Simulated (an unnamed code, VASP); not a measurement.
# Cross-check of H2RuO2 between VASP and the unnamed code

One calculation is typed for both programs; each brings its own data sets. How far apart do they land? Of the first pair: The structure shown is the start of the unnamed-code relaxation below; VASP solves that cell, so the two are compared at the walk's first step.

Program: the unnamed code. Level of theory: plane waves, with VASP 6.6.1 beside it; PBE. Results are calculated unless marked as measured.

### 1. Starting point

The cell holds 5 atoms: 1 Ru, 2 O and 2 H. Its edges and angles: a = 3.369 Å, b = 3.369 Å, c = 32.058 Å, α = 90.0°, β = 90.0°, γ = 120.0°. Vacuum lies along c. The height across the vacuum is the one that the program set for its solve, not the one typed.

### 2. The unnamed code: relaxation, PBE

The unnamed code runs on its default PAW (the set named soft_2) files.

The two programs are compared at the cell with which this relaxation starts, whose forces are those of its first step.

The input, input.yaml:

```yaml
crystal:
  lattice:
    - [3.36869955, 0.0, 0.0]
    - [-1.68434978, 2.9173794, 0.0]
    - [0.0, 0.0, 19.97552948]
  atoms:
    - { symbol: Ru, position: [0.66666667, 0.33333333, 0.5] }
    - { symbol: O, position: [0.0, 0.0, 0.55310353] }
    - { symbol: O, position: [0.33333333, 0.66666667, 0.44689647] }
    - { symbol: H, position: [0.0, 0.0, 0.60335608] }
    - { symbol: H, position: [0.33333333, 0.66666667, 0.39664392] }
  periodic: [true, true, false]
kpoints:
  mp_grid: { grid: [9, 9, 1] }
scf:
  occupations: { method: fermi_dirac, width: 0.05 }
hamiltonian:
  xc: pbe
  pseudopotentials: { kind: paw }
output:
  forces: true
  stress: true
relax:
  f_tol: 0.02
  max_steps: 50
  cell: {}
```

On the command line:

```
$ dft run input.yaml --threads 4 --pin off --max-ram 8192MiB --backend cpu --events-out ev --progress --plain --runs-dir out
```

Some long numbers in the logs are rounded to 6 decimals here.

The log of the run:

```text
Warning: crystal.periodic: the lattice vector that does not repeat stood 0.000° off the slab's normal, 19.976 Å along it as the deck builds it. The run solves the slab on a vector along the normal, 32.058 Å long, with every atom where it was (on the deck's vector they left 15.85 Å outside them, and the widest stretch free of ions among them is 1.06 Å). A fractional position that the run reports is one of the run's ce [...]
crystal.periodic: the lattice vector that does not repeat stood 0.000° off the slab's normal, 19.976 Å along it as the deck builds it. The run solves the slab on a vector along the normal, 32.058 Å long, with every atom where it was (on the deck's vector they left 15.85 Å outside them, and the widest stretch free of ions among them is 1.06 Å). A fractional position that the run reports is one of the run's cell, which [...]
Engine: dft, x86_64-unknown-linux-gnu
Pseudopotentials: kind: paw
Pseudopotential: Ru, paw, valence charge 16, recommended cutoff 420 eV (normal), Ru.paw
Pseudopotential: O, paw, valence charge 6, recommended cutoff 420 eV (normal), O.paw
Pseudopotential: H, paw, valence charge 1, recommended cutoff 420 eV (normal), H.paw
Functional definition: PBE
  parameter kappa = 0.804
  parameter beta = 0.066725
  exchange = pbe_x(kappa = kappa, mu = beta*pi^2/3)
  correlation = pbe_c(beta = beta)
Crystal: 5 atoms, lattice volume = 315.062 Å³
Basis set: ecut = 420 eV, 6203 PW (Γ), exchange–correlation on 48×48×432 points (8 copies of the dense FFT grid, shifted against one another)
Bands: 20, of which v1, the nominal top of the filled ones, is band 15 counted from 1 (14 counted from 0)
Symmetry: 12 space group operations
Space group: P-3m1 (ITA 164), of the structure as read, at distance tolerance 6.8e-5 Å
k-points: 12 of 81
Non-local potential: Ru, projectors of the file, l = 0: 3, l = 1: 2, l = 2: 2, l = 3: 1
Non-local potential: O, projectors of the file, l = 0: 2, l = 1: 2, l = 2: 1
Non-local potential: H, projectors of the file, l = 0: 2, l = 1: 1
PAW form: soft (Blöchl's): semilocal exchange-correlation on the pseudo side does not see the compensation charge
PAW one-centre angular grid: Ru, 590 points (default); XC on 64 Gauss nodes
PAW one-centre angular grid: O, 110 points (default); XC on 64 Gauss nodes
PAW one-centre angular grid: H, 110 points (default); XC on 64 Gauss nodes
Initial density: superposition of atomic densities (neutral atoms: chi_scale 0, normalization atom), corrected by the library's trained network
Initial wavefunctions: pseudopotential atomic-orbital guess
Functional: x = pbe(κ = 0.804, μ = 0.219515), c = pbe(β = 0.066725)
[...]
SCF iter   4: F=—  HF=-7042.881807 eV  |F-HF|=—  |Δ(HF+E_count)|=   5.18e-4  Δρ=7.10e-4  dr2=1.86e-3  ethr=1.91e-5  ⟨swp⟩=3.0  Hψ=598  notcnv=0  defer=1
SCF iter   5: F=—  HF=-7042.881733 eV  |F-HF|=—  |Δ(HF+E_count)|=   7.44e-5  Δρ=2.04e-4  dr2=4.87e-4  ethr=6.18e-6  ⟨swp⟩=2.6  Hψ=456  notcnv=0  defer=1
SCF iter   6: F=—  HF=-7042.881924 eV  |F-HF|=—  |Δ(HF+E_count)|=   1.91e-4  Δρ=1.36e-4  dr2=1.56e-4  ethr=1.62e-6  ⟨swp⟩=2.9  Hψ=402  notcnv=0  defer=1
SCF iter   7: F=—  HF=-7042.881978 eV  |F-HF|=—  |Δ(HF+E_count)|=   5.49e-5  Δρ=1.97e-5  dr2=2.48e-6  ethr=5.20e-7  ⟨swp⟩=2.6  Hψ=440  notcnv=0  defer=1
SCF iter   8: F=-7042.881981 eV  HF=-7042.881981 eV  |F-HF|=8.34e-8  |Δ(HF+E_count)|=   2.51e-6  Δρ=6.24e-6  dr2=4.97e-7  ethr=1.67e-9  ⟨swp⟩=6.5  Hψ=1065  notcnv=0
SCF 2 converged in 8 iterations: F = -7042.881981 eV  dr2 = 4.97e-7
relax step   2: F+E_penalty+E_count = -7042.88198088 eV  Δ(F+E_penalty+E_count) = -3.188e-1 eV  max|allowed force component| = 5.964e-1 eV/Å  Δτ_max = 0.1811 Å  P = -0.591 N/m  Ω = 313.883 Å³  energy of the carried Pulay correction = +8.049e-4 eV  fix = [c, alpha, beta]  reactions: c -0.000 N/m  (8 SCF iters, dr2 threshold 5.00e-7 eV, accepted)
[...]
relax step   3: F+E_penalty+E_count = -7042.89551082 eV  Δ(F+E_penalty+E_count) = -1.353e-2 eV  max|allowed force component| = 1.441e-1 eV/Å  Δτ_max = 0.0576 Å  P = +0.153 N/m  Ω = 315.480 Å³  energy of the carried Pulay correction = -2.846e-4 eV  fix = [c, alpha, beta]  reactions: c +0.000 N/m  (7 SCF iters, dr2 threshold 5.00e-7 eV, accepted)
[...]
relax step   4: F+E_penalty+E_count = -7042.89683242 eV  Δ(F+E_penalty+E_count) = -1.322e-3 eV  max|allowed force component| = 8.784e-3 eV/Å  Δτ_max = 0.0129 Å  P = +0.002 N/m  Ω = 315.042 Å³  energy of the carried Pulay correction = +1.389e-5 eV  fix = [c, alpha, beta]  reactions: c +0.000 N/m  (6 SCF iters, dr2 threshold 5.00e-7 eV, accepted)
[...]
relax step   5: F+E_penalty+E_count = -7042.89683242 eV  Δ(F+E_penalty+E_count) = -5.595e-9 eV  max|allowed force component| = 8.695e-3 eV/Å  Δτ_max = 0.0000 Å  P = +0.014 N/m  Ω = 315.042 Å³  fix = [c, alpha, beta]  reactions: c +0.000 N/m  stress off target by 1.37e-2 N/m on what of the cell is left free  SCF on the basis re-selected at this cell (its energy is not comparable with the rows above)  (6 SCF iters)
basis re-selected at this cell: Δ(F+E_penalty+E_count) = -5.595e-9 eV, ΔP = +0.012 N/m vs the last step (what re-selecting the basis moved, of the pressure what is left beyond the Pulay correction that the steps carried, after the strain that the cell walked since its last selection, with what the two solves' SCF thresholds leave and, on support functions, any second-order correction that the steps lacked; it is no m [...]
SCF converged after 6 iterations
Free energy (F): -7042.896832 eV
Harris-Foulkes:  -7042.896832 eV  (|F-HF|=5.28e-11)
Internal energy: -7042.896369 eV  (E = F + TS)
E sigma→0 (E₀):  -7042.896601 eV
Entropy (-TS):   -0.000463 eV (-0.093 meV/atom)
Fermi energy:    -1.556584 eV
--- Per-component energies (eV) ---
  E_band       = -621.459249
  E_kinetic    = 892.176557
  E_local      = -61000.469313  (includes V_loc(G=0)·N_el)
  E_nonlocal   = 447.831991
  E_hartree    = 29891.040011
  E_xc         = -352.425664
  E_vxc        = -445.760267  (∫ρ·V_xc dr)
  E_paw        = -3780.333929  (= ΣΔE_a)
  E_vpaw       = -297.320297  (= ΣTr[D̂ρ^β])
  E_aug_tail   = 0.002151  (compensation charges beyond the density's cutoff)
  E_ewald      = 26859.281828
  E_smearing   = -0.000463  (= −TS)
  E_closure    = 0.000000  (closes the sum)
  Σ components = -7042.896832   (vs F -7042.896832, Δ=0.00e0)
--- Forces (eV/Å), atoms counted from 1 ---
  atom   1  Ru     0.00000000     0.00000000     0.00000000
  atom   2  O      0.00000000     0.00000000     0.00316930
  atom   3  O     -0.00000000    -0.00000000    -0.00316930
  atom   4  H      0.00000000     0.00000000    -0.00869484
  atom   5  H     -0.00000000    -0.00000000     0.00869484
  max |Σ_I F_I| component: 4.63e-18 eV/Å
--- 2D stress c σ (N/m, compression-positive) ---
        0.013708      -0.000000      -0.000000
       -0.000000       0.013708       0.000000
       -0.000000       0.000000       0.000000
  P = ½ c Tr σ = 0.0137 N/m
--- Relaxed structure (4 steps of the walk, 4 accepted, 1 SCFs on fresh bases) ---
  F+E_penalty+E_count = -7042.89683242 eV   max|allowed force component| = 8.695e-3 eV/Å   (the final SCF, on the basis selected at the relaxed cell)
  cell:  # Å, volume = 315.0420 Å³
    - [3.368591, 2.886657992701007e-9, 0]
    - [-1.684295, 2.917285, 0]
    - [0, 0, 32.058370]
  atoms:
    - { symbol: Ru, position: [0.666667, 0.333333, 0.311549] }
    - { symbol: O, position: [6.541228513716618e-17, 1.6701587000932525e-17, 0.338731] }
    - { symbol: O, position: [0.333333, 0.666667, 0.284368] }
    - { symbol: H, position: [6.518157568998793e-17, 1.6639768590691373e-17, 0.368909] }
    - { symbol: H, position: [0.333333, 0.666667, 0.254190] }
```

Run time: 2.3 s. Hardware: 4 threads of AMD EPYC 9R45 (Zen 5), shared host; peak memory 0.66 GiB.

The column dr2 measures how far the density is from self-consistency, as an energy; F and HF (Harris–Foulkes) agree once it is small.

### 3. VASP: single point, PBE, start cell, pair 1

The same cell, functional, mesh and smearing now go to VASP, with its own data sets.

Lines of VASP's logs that name or quote its potential files are left out.

The input, INCAR:

```
SYSTEM = H2RuO2
PREC = Accurate
ENCUT = 520
EDIFF = 1E-06
NELM = 120
ISMEAR = -1
SIGMA = 0.05
LREAL = .FALSE.
ALGO = Normal
GGA = PE
NBANDS = 20
LASPH = .TRUE.
LORBIT = 11
LWAVE = .FALSE.
LCHARG = .FALSE.
ISIF = 2
LDIPOL = .TRUE.
IDIPOL = 3
DIPOL = 0.5 0.5 0.312
LVHAR = .TRUE.
GGA_COMPAT = .FALSE.
EFERMI = MIDGAP
NELMDL = -8
KPAR = 2
```

The input, POSCAR:

```
H2RuO2
1.0
    3.3687000000      0.0000000000      0.0000000000
   -1.6843500000      2.9173790000      0.0000000000
    0.0000000000      0.0000000000     32.0583700000
Ru O H
1 2 2
Direct
    0.6666667238      0.3333334476      0.3115493707
    0.0000000000      0.0000000000      0.3446381086
    0.3333334476      0.6666668952      0.2784606329
    0.0000000000      0.0000000000      0.3759503992
    0.3333334476      0.6666668952      0.2471483110
```

The input, KPOINTS:

```
Automatic mesh
0
Gamma
9 9 1
0 0 0
```

The projector-augmented-wave data sets are Ru_pv, O and H (PBE family, release 64).

On the command line:

```
$ mpirun -np 2 vasp_std
```

The log of the run:

```text
[banner, memory and clock lines left out]
running    2 mpi-ranks, on    1 nodes
 distrk:  each k-point on    1 cores,    2 groups
 distr:  one band on    1 cores,    1 groups

 POSCAR found type information on POSCAR RuO H
 POSCAR found :  3 types and       5 ions
 LDA part: xc-table for (Slater+PW92), standard interpolation
 POSCAR, INCAR and KPOINTS ok, starting setup
 FFT: planning ... GRIDC
 FFT: planning ... GRID_SOFT
 FFT: planning ... GRID
 WAVECAR not read
 entering main loop
       N       E                     dE             d eps       ncg     rms          rms(c)
DAV:   1     0.190439580304E+03    0.19044E+03   -0.13094E+04   648   0.104E+03
DAV:   2    -0.390263238232E+01   -0.19434E+03   -0.18629E+03   652   0.238E+02
DAV:   3    -0.306070865994E+02   -0.26704E+02   -0.26215E+02   580   0.864E+01
DAV:   4    -0.313494905920E+02   -0.74240E+00   -0.73799E+00   584   0.155E+01
DAV:   5    -0.313641953213E+02   -0.14705E-01   -0.14703E-01   640   0.196E+00
DAV:   6    -0.313643542123E+02   -0.15889E-03   -0.15887E-03   600   0.232E-01
DAV:   7    -0.313643598414E+02   -0.56291E-05   -0.56289E-05   660   0.356E-02
DAV:   8    -0.313643600074E+02   -0.16603E-06   -0.16643E-06   568   0.515E-03    0.165E+01
DAV:   9    -0.287199540330E+02    0.26444E+01   -0.17759E+01   548   0.269E+01    0.807E+00
DAV:  10    -0.283942757818E+02    0.32568E+00   -0.27971E+00   544   0.128E+01    0.571E+00
DAV:  11    -0.282057686242E+02    0.18851E+00   -0.24825E-01   576   0.418E+00    0.644E-01
DAV:  12    -0.282019586202E+02    0.38100E-02   -0.29841E-02   592   0.986E-01    0.346E-01
DAV:  13    -0.281843534881E+02    0.17605E-01   -0.12821E-02   564   0.756E-01    0.180E-01
DAV:  14    -0.281847061624E+02   -0.35267E-03   -0.30925E-03   592   0.373E-01    0.822E-02
[...]
DAV:  19    -0.281879805352E+02   -0.45832E-03   -0.12042E-04   608   0.329E-02    0.133E-02
DAV:  20    -0.281880341479E+02   -0.53613E-04   -0.12250E-05   600   0.157E-02    0.575E-03
DAV:  21    -0.281881406055E+02   -0.10646E-03   -0.12839E-05   608   0.115E-02    0.262E-03
DAV:  22    -0.281881656496E+02   -0.25044E-04   -0.31108E-06   468   0.373E-03    0.288E-03
DAV:  23    -0.281881812267E+02   -0.15577E-04   -0.21806E-06   436   0.226E-03    0.824E-04
DAV:  24    -0.281881836675E+02   -0.24407E-05   -0.25270E-07   424   0.151E-03    0.542E-04
DAV:  25    -0.281881861362E+02   -0.24687E-05   -0.41463E-07   388   0.797E-04    0.195E-04
DAV:  26    -0.281881870699E+02   -0.93369E-06   -0.77967E-08   388   0.538E-04
   1 F= -.28188187E+02 E0= -.28183719E+02  d E =-.893619E-02
```

OUTCAR, selected parts (step 3):

```text
ion  position               nearest neighbor table
   1  0.667  0.333  0.312-   3 2.22   2 2.22   3 2.22   3 2.22   2 2.22   2 2.22
   2  0.000  0.000  0.345-   4 1.00   1 2.22   1 2.22   1 2.22
   3  0.333  0.667  0.278-   5 1.00   1 2.22   1 2.22   1 2.22
   4  0.000  0.000  0.376-   2 1.00
   5  0.333  0.667  0.247-   3 1.00

  LATTYP: Found a hexagonal cell.
 ALAT       =     3.3687000000
 C/A-ratio  =     9.5165405052

 Subroutine GETGRP returns: Found 12 space group operations
 (whereof  6 operations were pure point group operations)

The static configuration has the point symmetry C_3v.
 The point group associated with its full space group is D_3d.

 Found     12 irreducible k-points:

   k-points           NKPTS =     12   k-points in BZ     NKDIM =     12   number of bands    NBANDS=     20

   dimension x,y,z NGX =    28 NGY =   28 NGZ =  240
   dimension x,y,z NGXF=    56 NGYF=   56 NGZF=  480

   ENCUT  =  520.0 eV  38.22 Ry    6.18 a.u.   6.26  6.26 59.61*2*pi/ulx,y,z

   NELECT =      28.0000    total number of electrons

 k-points in reciprocal lattice and weights: Automatic mesh
   0.00000000  0.00000000  0.00000000       0.012
   0.11111111  0.00000000  0.00000000       0.074
   0.22222222  0.00000000  0.00000000       0.074
   0.33333333  0.00000000  0.00000000       0.074
   0.44444444  0.00000000  0.00000000       0.074
   0.11111111  0.11111111  0.00000000       0.074
   0.22222222  0.11111111  0.00000000       0.148
   0.33333333  0.11111111  0.00000000       0.148
   0.44444444  0.11111111  0.00000000       0.074
   0.22222222  0.22222222  0.00000000       0.074
   0.33333333  0.22222222  0.00000000       0.148
   0.33333333  0.33333333  0.00000000       0.025

 dipolmoment           0.000000      0.000000      0.000007 electrons x Angstroem

 average (electrostatic) potential at core
       1 -80.0008       2 -78.2621       3 -78.2621       4 -41.9362       5 -41.9361

 E-fermi :  -0.6088

 k-point     1 :       0.0000    0.0000    0.0000
  band No.  band energies     occupation
    ...
     11      -4.8174      2.00000
     12      -1.4942      2.00000
     13      -1.4942      2.00000
     14      -1.3467      2.00000
     15      -0.7394      1.86326
     16      -0.2577      0.00178
     17       0.8117      0.00000
     18       0.9606      0.00000
     19       1.1829      0.00000
     20       1.2036      0.00000

 k-point     2 :       0.1111    0.0000    0.0000
  band No.  band energies     occupation
    ...
     10      -5.1821      2.00000
     11      -4.9421      2.00000
     12      -1.5170      2.00000
     13      -1.3518      2.00000
     14      -1.2936      2.00000
     15      -0.4590      0.09508
     16      -0.1691      0.00030
     17       0.9643      0.00000
     18       1.0425      0.00000
     19       1.1728      0.00000
    ...

 k-point     3 :       0.2222    0.0000    0.0000
  band No.  band energies     occupation
    ...
     10      -5.9367      2.00000
     11      -5.2021      2.00000
     12      -1.6501      2.00000
     13      -1.1288      1.99994
     14      -1.0624      1.99977
     15      -0.0981      0.00007
     16       0.3208      0.00000
     17       1.1260      0.00000
     18       1.1426      0.00000
     19       1.7084      0.00000
    ...

  Total       -3.1331526     -3.1331510     -5.7399618      0.0000000      0.0000000      0.0000000
  in kB      -15.9329250    -15.9329165    -29.1892514      0.0000000      0.0000000      0.0000000
  external PRESSURE =     -20.3516976 kB  Pullay stress =       0.0000000 kB

  energy-cutoff  :      520.00
  volume of cell :      315.06
      direct lattice vectors                 reciprocal lattice vectors
     3.368700000  0.000000000  0.000000000     0.296850417  0.171386714  0.000000000
    -1.684350000  2.917379000  0.000000000     0.000000000  0.342773428  0.000000000
     0.000000000  0.000000000 32.058370000     0.000000000  0.000000000  0.031193102

 POSITION                                       TOTAL-FORCE (eV/Angst)
 -----------------------------------------------------------------------------------
      1.68435      0.97246      9.98776         0.000000     -0.000000      0.000000
      0.00000      0.00000     11.04854         0.000000     -0.000000     -0.035323
     -0.00000      1.94492      8.92699        -0.000000      0.000000      0.035323
      0.00000      0.00000     12.05236        -0.000000     -0.000000     -1.349876
     -0.00000      1.94492      7.92317         0.000000      0.000000      1.349876
 -----------------------------------------------------------------------------------
    total drift:                               -0.000000     -0.001162     -0.000014

  FREE ENERGIE OF THE ION-ELECTRON SYSTEM (eV)
  ---------------------------------------------------
  free  energy   TOTEN  =       -28.1881870699 eV

  energy  without entropy=      -28.1792508795  energy(sigma->0) =      -28.18371897

 vacuum level on the upper side and lower side of the slab         0.982         0.982

 total charge
# of ion       s       p       d       tot
------------------------------------------
    1        0.200   6.131   5.963  12.294
    2        1.543   3.482   0.000   5.025
    3        1.543   3.482   0.000   5.025
    4        0.597   0.099   0.000   0.696
    5        0.597   0.099   0.000   0.696
--------------------------------------------------
tot          4.479  13.293   5.963  23.735

[... 3 further parts left out ...]
```

This run has no spin polarisation, so a moment on Ru, if there is one, isn't seen.

[end of part 1 of 2]

[Lines on the potential files, build, host, timing and source positions are cut from VASP's logs without a mark.]

[Logs are printed without paths, hosts, clocks, repeated set-up lines and the standing remarks that a program may print on its own settings, such as how far it seeks lower states.]

[Hosts, paths, dates, database ids (printed as entryN), source tags and the programs' standing remarks are cut or masked in the printed files.]
